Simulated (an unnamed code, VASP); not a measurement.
# MoSO: VASP beside the unnamed code

Wanted: the spread between two codes on one cell, functional and k mesh. Of the first pair: The structure shown is the start of the unnamed-code relaxation below; VASP solves that cell, so the two are compared at the walk's first step.

Program: the unnamed code. Level of theory: plane waves, with VASP 6.6.1 beside it; PBE. Results are calculated unless marked as measured.

### 1. The structure

The cell holds 3 atoms: 1 Mo, 1 S and 1 O. Its edges and angles: a = 2.863 Å, b = 2.863 Å, c = 29.457 Å, α = 90.0°, β = 90.0°, γ = 120.0°. As first built, before any earlier steps moved the atoms or strained the cell (in the runner's words): the S of the upper face replaced by O in a single layer of MoS2. Vacuum lies along c. The height across the vacuum is the one that the program set for its solve, not the one typed.

### 2. The unnamed code: relaxation, PBE

The unnamed code runs on its default PAW (the set named soft_2) files.

The two programs are compared at the cell with which this relaxation starts, whose forces are those of its first step.

input.yaml

```yaml
crystal:
  lattice:
    - [2.86341786, 0.0, 0.0]
    - [-1.43170893, 2.4797926, 0.0]
    - [0.0, 0.0, 19.130296]
  atoms:
    - { symbol: Mo, position: [0.0, 0.0, 0.5] }
    - { symbol: S, position: [0.66666667, 0.33333333, 0.42607417] }
    - { symbol: O, position: [0.66666667, 0.33333333, 0.57392583] }
  periodic: [true, true, false]
kpoints:
  mp_grid: { grid: [11, 11, 1] }
scf:
  occupations: { method: fermi_dirac, width: 0.05 }
hamiltonian:
  xc: pbe
  pseudopotentials: { kind: paw }
output:
  forces: true
  stress: true
relax:
  f_tol: 0.02
  max_steps: 50
  cell: {}
```

Run with:

```console
$ dft run input.yaml --threads 4 --pin off --max-ram 8192MiB --backend cpu --events-out ev --progress --plain --runs-dir out
```

Some long numbers in the logs are rounded to 6 decimals here.

What it wrote:

```text
Warning: crystal.periodic: the lattice vector that does not repeat stood 0.000° off the slab's normal, 19.130 Å along it as the deck builds it. The run solves the slab on a vector along the normal, 29.457 Å long, with every atom where it was (on the deck's vector they left 16.30 Å outside them, and the widest stretch free of ions among them is 1.41 Å). A fractional position that the run reports is one of the run's ce [...]
crystal.periodic: the lattice vector that does not repeat stood 0.000° off the slab's normal, 19.130 Å along it as the deck builds it. The run solves the slab on a vector along the normal, 29.457 Å long, with every atom where it was (on the deck's vector they left 16.30 Å outside them, and the widest stretch free of ions among them is 1.41 Å). A fractional position that the run reports is one of the run's cell, which [...]
Engine: dft, aarch64-unknown-linux-gnu
Pseudopotentials: kind: paw
Pseudopotential: Mo, paw, valence charge 14, recommended cutoff 420 eV (normal), Mo.paw
Pseudopotential: S, paw, valence charge 6, recommended cutoff 420 eV (normal), S.paw
Pseudopotential: O, paw, valence charge 6, recommended cutoff 420 eV (normal), O.paw
Functional definition: PBE
  parameter kappa = 0.804
  parameter beta = 0.066725
  exchange = pbe_x(kappa = kappa, mu = beta*pi^2/3)
  correlation = pbe_c(beta = beta)
Crystal: 3 atoms, lattice volume = 209.164 Å³
Basis set: ecut = 420 eV, 4095 PW (Γ), exchange–correlation on 40×40×400 points (8 copies of the dense FFT grid, shifted against one another)
Bands: 17, of which v1, the nominal top of the filled ones, is band 13 counted from 1 (12 counted from 0)
Symmetry: 6 space group operations
Space group: P3m1 (ITA 156), of the structure as read, at distance tolerance 5.9e-5 Å
k-points: 16 of 121 (time reversal used)
Non-local potential: Mo, projectors of the file, l = 0: 3, l = 1: 2, l = 2: 2, l = 3: 1
Non-local potential: S, projectors of the file, l = 0: 2, l = 1: 2, l = 2: 2
Non-local potential: O, projectors of the file, l = 0: 2, l = 1: 2, l = 2: 1
PAW form: soft (Blöchl's): semilocal exchange-correlation on the pseudo side does not see the compensation charge
PAW one-centre angular grid: Mo, 590 points (default); XC on 64 Gauss nodes
PAW one-centre angular grid: S, 110 points (default); XC on 64 Gauss nodes
PAW one-centre angular grid: O, 110 points (default); XC on 64 Gauss nodes
Initial density: superposition of atomic densities (neutral atoms: chi_scale 0, normalization atom), corrected by the library's trained network
Initial wavefunctions: pseudopotential atomic-orbital guess
Functional: x = pbe(κ = 0.804, μ = 0.219515), c = pbe(β = 0.066725)
SCF iter   1: F=—  HF=-6425.494707 eV  |F-HF|=—  |Δ(HF+E_count)|=         —  Δρ=8.95e-3  dr2=6.90e-1  ethr=1.77e-3  ⟨swp⟩=15.9  Hψ=2988  notcnv=0
[...]
Basis set: ecut = 420 eV, 4323 PW (Γ), exchange–correlation on 48×48×400 points (8 copies of the dense FFT grid, shifted against one another)
Initial wavefunctions: pseudopotential atomic-orbital guess (no wavefunctions were taken with the density)
iter 1 solved again at ethr=3.97e-7 eV; its pass at ethr=3.10e-3 eV (dr2=1.03e-4 eV) is discarded
SCF iter   1: F=—  HF=-6426.953166 eV  |F-HF|=—  |Δ(HF+E_count)|=         —  Δρ=3.47e-4  dr2=4.81e-5  ethr=3.97e-7  ⟨swp⟩=6.4  Hψ=4247  notcnv=0
SCF iter   2: F=—  HF=-6426.953685 eV  |F-HF|=—  |Δ(HF+E_count)|=   5.19e-4  Δρ=2.09e-4  dr2=1.38e-4  ethr=1.85e-7  ⟨swp⟩=2.9  Hψ=466  notcnv=0
SCF iter   3: F=—  HF=-6426.953807 eV  |F-HF|=—  |Δ(HF+E_count)|=   1.22e-4  Δρ=2.02e-4  dr2=3.37e-4  ethr=1.85e-7  ⟨swp⟩=3.2  Hψ=521  notcnv=0  recentre
SCF iter   4: F=—  HF=-6426.953863 eV  |F-HF|=—  |Δ(HF+E_count)|=   5.63e-5  Δρ=9.34e-5  dr2=5.49e-5  ethr=1.85e-7  ⟨swp⟩=3.4  Hψ=497  notcnv=0
SCF iter   5: F=—  HF=-6426.953908 eV  |F-HF|=—  |Δ(HF+E_count)|=   4.46e-5  Δρ=2.75e-5  dr2=4.98e-7  ethr=1.85e-7  ⟨swp⟩=2.2  Hψ=361  notcnv=0
SCF iter   6: F=—  HF=-6426.953881 eV  |F-HF|=—  |Δ(HF+E_count)|=   2.68e-5  Δρ=1.43e-5  dr2=3.55e-7  ethr=1.91e-9  ⟨swp⟩=3.9  Hψ=678  notcnv=0
SCF iter   7: F=—  HF=-6426.953881 eV  |F-HF|=—  |Δ(HF+E_count)|=   2.55e-7  Δρ=3.64e-6  dr2=3.88e-8  ethr=1.37e-9  ⟨swp⟩=2.8  Hψ=474  notcnv=0
SCF iter   8: F=—  HF=-6426.953882 eV  |F-HF|=—  |Δ(HF+E_count)|=   2.58e-7  Δρ=6.05e-7  dr2=6.62e-10  ethr=1.49e-10  ⟨swp⟩=3.5  Hψ=556  notcnv=0
SCF iter   9: F=—  HF=-6426.953882 eV  |F-HF|=—  |Δ(HF+E_count)|=   2.84e-8  Δρ=4.17e-7  dr2=4.23e-10  ethr=2.55e-12  ⟨swp⟩=3.5  Hψ=642  notcnv=0
SCF iter  10: F=—  HF=-6426.953882 eV  |F-HF|=—  |Δ(HF+E_count)|=  1.43e-10  Δρ=1.71e-7  dr2=6.24e-11  ethr=1.63e-12  ⟨swp⟩=2.6  Hψ=474  notcnv=0
SCF iter  11: F=-6426.953882 eV  HF=-6426.953882 eV  |F-HF|=2.36e-11  |Δ(HF+E_count)|=  2.06e-10  Δρ=1.93e-8  dr2=9.39e-13  ethr=1.00e-12  ⟨swp⟩=11.1  Hψ=1928  notcnv=0
SCF 6 converged in 11 iterations: F = -6426.953882 eV  dr2 = 9.39e-13
relax step   6: F+E_penalty+E_count = -6426.95388162 eV  Δ(F+E_penalty+E_count) = -1.278e-2 eV  max|allowed force component| = 9.999e-3 eV/Å  Δτ_max = 0.0000 Å  P = +0.313 N/m  Ω = 228.982 Å³  fix = [c, alpha, beta]  reactions: c +0.000 N/m  stress off target by 3.13e-1 N/m on what of the cell is left free  SCF on the basis re-selected at this cell (its energy is not comparable with the rows above)  (11 SCF iters)
[...]
relax step   7: F+E_penalty+E_count = -6426.95388349 eV  Δ(F+E_penalty+E_count) = -1.874e-6 eV  max|allowed force component| = 4.441e-4 eV/Å  Δτ_max = 0.0010 Å  P = +0.022 N/m  Ω = 229.547 Å³  energy of the carried Pulay correction = -1.951e-4 eV  fix = [c, alpha, beta]  reactions: c +0.000 N/m  (6 SCF iters, dr2 threshold 1.49e-7 eV, accepted)
[...]
relax step   8: F+E_penalty+E_count = -6426.95405715 eV  Δ(F+E_penalty+E_count) = -1.737e-4 eV  max|allowed force component| = 3.611e-4 eV/Å  Δτ_max = 0.0000 Å  P = +0.023 N/m  Ω = 229.547 Å³  fix = [c, alpha, beta]  reactions: c +0.000 N/m  stress off target by 2.30e-2 N/m on what of the cell is left free  SCF on the basis re-selected at this cell (its energy is not comparable with the rows above)  (8 SCF iters)
basis re-selected at this cell: Δ(F+E_penalty+E_count) = -1.737e-4 eV, ΔP = +0.001 N/m vs the last step (what re-selecting the basis moved, of the pressure what is left beyond the Pulay correction that the steps carried, after the strain that the cell walked since its last selection, with what the two solves' SCF thresholds leave and, on support functions, any second-order correction that the steps lacked; it is no m [...]
SCF converged after 8 iterations
Free energy (F): -6426.954057 eV
Harris-Foulkes:  -6426.954057 eV  (|F-HF|=1.25e-8)
Internal energy: -6426.954057 eV  (E = F + TS)
E sigma→0 (E₀):  -6426.954057 eV
Entropy (-TS):   -0.000000 eV (-0.000 meV/atom)
Fermi energy:    -5.252009 eV
--- Per-component energies (eV) ---
  E_band       = -610.389133
  E_kinetic    = 722.115773
  E_local      = -49614.961358  (includes V_loc(G=0)·N_el)
  E_nonlocal   = 217.785370
  E_hartree    = 24329.195039
  E_xc         = -354.478196
  E_vxc        = -410.743619  (∫ρ·V_xc dr)
  E_paw        = -3958.430174  (= ΣΔE_a)
  E_vpaw       = -182.977869  (= ΣTr[D̂ρ^β])
  E_aug_tail   = 0.002452  (compensation charges beyond the density's cutoff)
  E_ewald      = 22231.817036
  E_smearing   = -0.000000  (= −TS)
  E_closure    = 0.000000  (closes the sum)
  Σ components = -6426.954057   (vs F -6426.954057, Δ=0.00e0)
--- Forces (eV/Å), atoms counted from 1 ---
  atom   1  Mo     0.00000000     0.00000000     0.00010087
  atom   2  S      0.00000000     0.00000000     0.00026106
  atom   3  O      0.00000000     0.00000000    -0.00036069
  max |Σ_I F_I| component: 1.24e-6 eV/Å
--- 2D stress c σ (N/m, compression-positive) ---
        0.023046       0.000000       0.000000
       -0.000000       0.023046      -0.000000
        0.000000      -0.000000       0.000000
  P = ½ c Tr σ = 0.0230 N/m
--- Relaxed structure (6 steps of the walk, 6 accepted, 2 SCFs on fresh bases) ---
  F+E_penalty+E_count = -6426.95405715 eV   max|allowed force component| = 3.611e-4 eV/Å   (the final SCF, on the basis selected at the relaxed cell)
  cell:  # Å, volume = 229.5469 Å³
    - [2.999694, 0, 0]
    - [-1.499847, 2.597811, 0]
    - [0, 0, 29.456892]
  atoms:
    - { symbol: Mo, position: [-1.7507683247225703e-17, -7.401486803261689e-17, 0.330149] }
    - { symbol: S, position: [0.666667, 0.333333, 0.274854] }
    - { symbol: O, position: [0.666667, 0.333333, 0.369148] }
```

Wall time 13 s (4 threads of Arm Neoverse V2, shared host); peak memory 0.49 GiB.

### 3. VASP: single point, PBE, start cell, pair 1

The same cell, functional, mesh and smearing now go to VASP, with its own data sets.

Lines of VASP's logs that name or quote its potential files are left out.

INCAR

```
SYSTEM = MoSO
PREC = Accurate
ENCUT = 520
EDIFF = 1E-06
NELM = 120
ISMEAR = -1
SIGMA = 0.05
LREAL = .FALSE.
ALGO = Normal
GGA = PE
NBANDS = 19
LASPH = .TRUE.
LORBIT = 11
LWAVE = .FALSE.
LCHARG = .FALSE.
ISIF = 2
LDIPOL = .TRUE.
IDIPOL = 3
DIPOL = 0.5 0.5 0.325
LVHAR = .TRUE.
GGA_COMPAT = .FALSE.
EFERMI = MIDGAP
NELMDL = -8
KPAR = 2
```

POSCAR

```
MoSO
1.0
    2.8634180000      0.0000000000      0.0000000000
   -1.4317090000      2.4797930000      0.0000000000
    0.0000000000      0.0000000000     29.4568920000
Mo S O
1 1 1
Direct
    0.0000000000      0.0000000000      0.3247168099
    0.6666667339      0.3333334678      0.2767068909
    0.6666667339      0.3333334678      0.3727267289
```

KPOINTS

```
Automatic mesh
0
Gamma
11 11 1
0 0 0
```

PAW data sets: Mo_sv, S and O (PBE family, release 64).

Run with:

```console
$ mpirun -np 2 vasp_std
```

What it wrote:

```text
[banner, memory and clock lines left out]
running    2 mpi-ranks, on    1 nodes
 distrk:  each k-point on    1 cores,    2 groups
 distr:  one band on    1 cores,    1 groups

 POSCAR found type information on POSCAR MoS O
 POSCAR found :  3 types and       3 ions
 LDA part: xc-table for (Slater+PW92), standard interpolation
 POSCAR, INCAR and KPOINTS ok, starting setup
 FFT: planning ... GRIDC
 FFT: planning ... GRID_SOFT
 FFT: planning ... GRID
 WAVECAR not read
 entering main loop
       N       E                     dE             d eps       ncg     rms          rms(c)
DAV:   1     0.180298045226E+03    0.18030E+03   -0.13695E+04   848   0.106E+03
DAV:   2    -0.122339267741E+02   -0.19253E+03   -0.18775E+03   887   0.252E+02
DAV:   3    -0.252334871278E+02   -0.13000E+02   -0.12937E+02   766   0.662E+01
DAV:   4    -0.253958170248E+02   -0.16233E+00   -0.16197E+00   841   0.791E+00
DAV:   5    -0.253977826533E+02   -0.19656E-02   -0.19653E-02   775   0.855E-01
DAV:   6    -0.253978436388E+02   -0.60986E-04   -0.60985E-04   820   0.137E-01
DAV:   7    -0.253978461146E+02   -0.24758E-05   -0.24759E-05   786   0.236E-02
DAV:   8    -0.253978462294E+02   -0.11482E-06   -0.11449E-06   764   0.469E-03    0.365E+01
DAV:   9    -0.238453192926E+02    0.15525E+01   -0.32649E+01   668   0.375E+01    0.139E+01
DAV:  10    -0.246563615164E+02   -0.81104E+00   -0.55896E+01   747   0.340E+01    0.133E+01
DAV:  11    -0.224738752357E+02    0.21825E+01   -0.63782E+00   725   0.184E+01    0.311E+00
DAV:  12    -0.225119715864E+02   -0.38096E-01   -0.22703E+00   740   0.850E+00    0.240E+00
DAV:  13    -0.224646311109E+02    0.47340E-01   -0.16308E-01   701   0.213E+00    0.147E+00
DAV:  14    -0.224599052993E+02    0.47258E-02   -0.23872E-02   688   0.894E-01    0.914E-01
[...]
DAV:  21    -0.224504370304E+02   -0.27153E-04   -0.70788E-06   770   0.151E-02    0.182E-02
DAV:  22    -0.224504618543E+02   -0.24824E-04   -0.27887E-05   668   0.252E-02    0.253E-03
DAV:  23    -0.224504708788E+02   -0.90244E-05   -0.18712E-06   593   0.789E-03    0.243E-03
DAV:  24    -0.224504804972E+02   -0.96184E-05   -0.17787E-06   561   0.638E-03    0.265E-03
DAV:  25    -0.224504869406E+02   -0.64434E-05   -0.45826E-07   558   0.331E-03    0.128E-03
DAV:  26    -0.224504896517E+02   -0.27111E-05   -0.11108E-07   548   0.175E-03    0.973E-04
DAV:  27    -0.224504926981E+02   -0.30464E-05   -0.15590E-07   498   0.172E-03    0.517E-04
DAV:  28    -0.224504930116E+02   -0.31346E-06   -0.32036E-08   438   0.955E-04
   1 F= -.22450493E+02 E0= -.22450493E+02  d E =-.890224E-09
```

Hardware: 2 MPI ranks of Intel Xeon Platinum 8259CL at 2.50GHz (Skylake/Cascade Lake), shared host.

[end of part 1 of 2]

[Lines on the potential files, build, host, timing and source positions are cut from VASP's logs without a mark.]

[Logs are printed without paths, hosts, clocks, repeated set-up lines and the standing remarks that a program may print on its own settings, such as how far it seeks lower states.]

[Hosts, paths, dates, database ids (printed as entryN), source tags and the programs' standing remarks are cut or masked in the printed files.]

[VASP runs that did not converge can be left out without a line of their own.]
